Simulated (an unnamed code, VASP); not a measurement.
**Sn3C: VASP beside the unnamed code**

```
Sn C
1.0
     0.00000    3.60461    3.60461
     3.60461    0.00000    3.60461
     3.60461    3.60461    0.00000
Sn C
3 1
Cartesian
  1.8023 1.8023 1.8023
  5.4069 5.4069 5.4069
  3.6046 3.6046 3.6046
  0.0000 0.0000 0.0000
```

Alike in both runs: task relaxation of cell and atoms; functional PBE; k mesh 4 × 4 × 4; occupations gaussian, width 0.1 eV; no spin polarisation.

```csv
,VASP,unnamed code
version,VASP 6.6.1,unnamed code
potentials or method,"VASP PAW PBE potentials, release 64 (Sn_d, C), cutoff 600 eV","scalar-relativistic, plane waves, PAW"
valence electrons in the cell,46,46
```

```tsv
	VASP	unnamed code	unnamed code less VASP
gap on the k mesh at the Fermi level, each at its own relaxed structure (eV)	none	none	-
relaxed volume (Å³/atom)	21.88	21.89	+0.011
relaxed length of the cell vector where the two differ most in proportion (Å)	4.984	4.985	+0.0008
```

A gap of «none» marks a metal or a gap that the smearing closes.

The k mesh is coarse, so the values compare programs but aren't converged. Noted on VASP's run: too few bands were computed for a metal, which may touch its energy and stress.

Run times:

|  | VASP | unnamed code |
| --- | --- | --- |
| wall time | not given | 11 s |
| run on | 1 core | 1 thread |
| processor | AMD EPYC 7R13 | AMD EPYC 7R43 (Zen 3) |
| launch command | `mpirun -np 1 vasp_std > vasp.out` | `dft run input.yaml --threads 1 --pin off --max-ram 2560MiB --backend cpu --events-out ev --progress --plain --runs-dir out` |

Each time is that of a single run on a host shared with other jobs, which can slow it. The unnamed code's time covers its whole relaxation, of 5 steps. The unnamed code was a development build.

A second look at the settings:

There is a warning in the output of the VASP run above:

```
Your highest band is occupied at some k-points! Unless you are
performing a calculation for an insulator or semiconductor, without
unoccupied bands, you have included TOO FEW BANDS!! Please increase
the parameter NBANDS in file INCAR to ensure that the highest band
is unoccupied at all k-points. It is always recommended to include
a few unoccupied bands to accelerate the convergence of
molecular-dynamics runs (even for insulators or semiconductors),
since the presence of unoccupied bands improves wavefunction
prediction and helps to suppress 'band-crossings'.
```

With 27 bands the highest one wasn't always empty. A run without an empty band can't tell whether further states should be occupied, and if they should, its results are off.

The run was repeated with this line in the INCAR, all else as before:

```
NBANDS = 38
```

The warning no longer appears.

|  | first run | second run |
| --- | --- | --- |
| energy per atom, σ → 0 (eV) | -3.8623 | -3.8664 |
| relaxed volume per atom (Å³) | 21.88 | 21.87 |
| relaxed length of the first cell vector (Å) | 4.984 | 4.983 |

With the change the energy per atom falls by 0.0041 eV. As far as this setting goes, the second run's values are the better ones. The other settings and the input cell are as before, and weren't tested.

Both runs used VASP 6.6.1, the later one in a build with local bug fixes that don't change this comparison.
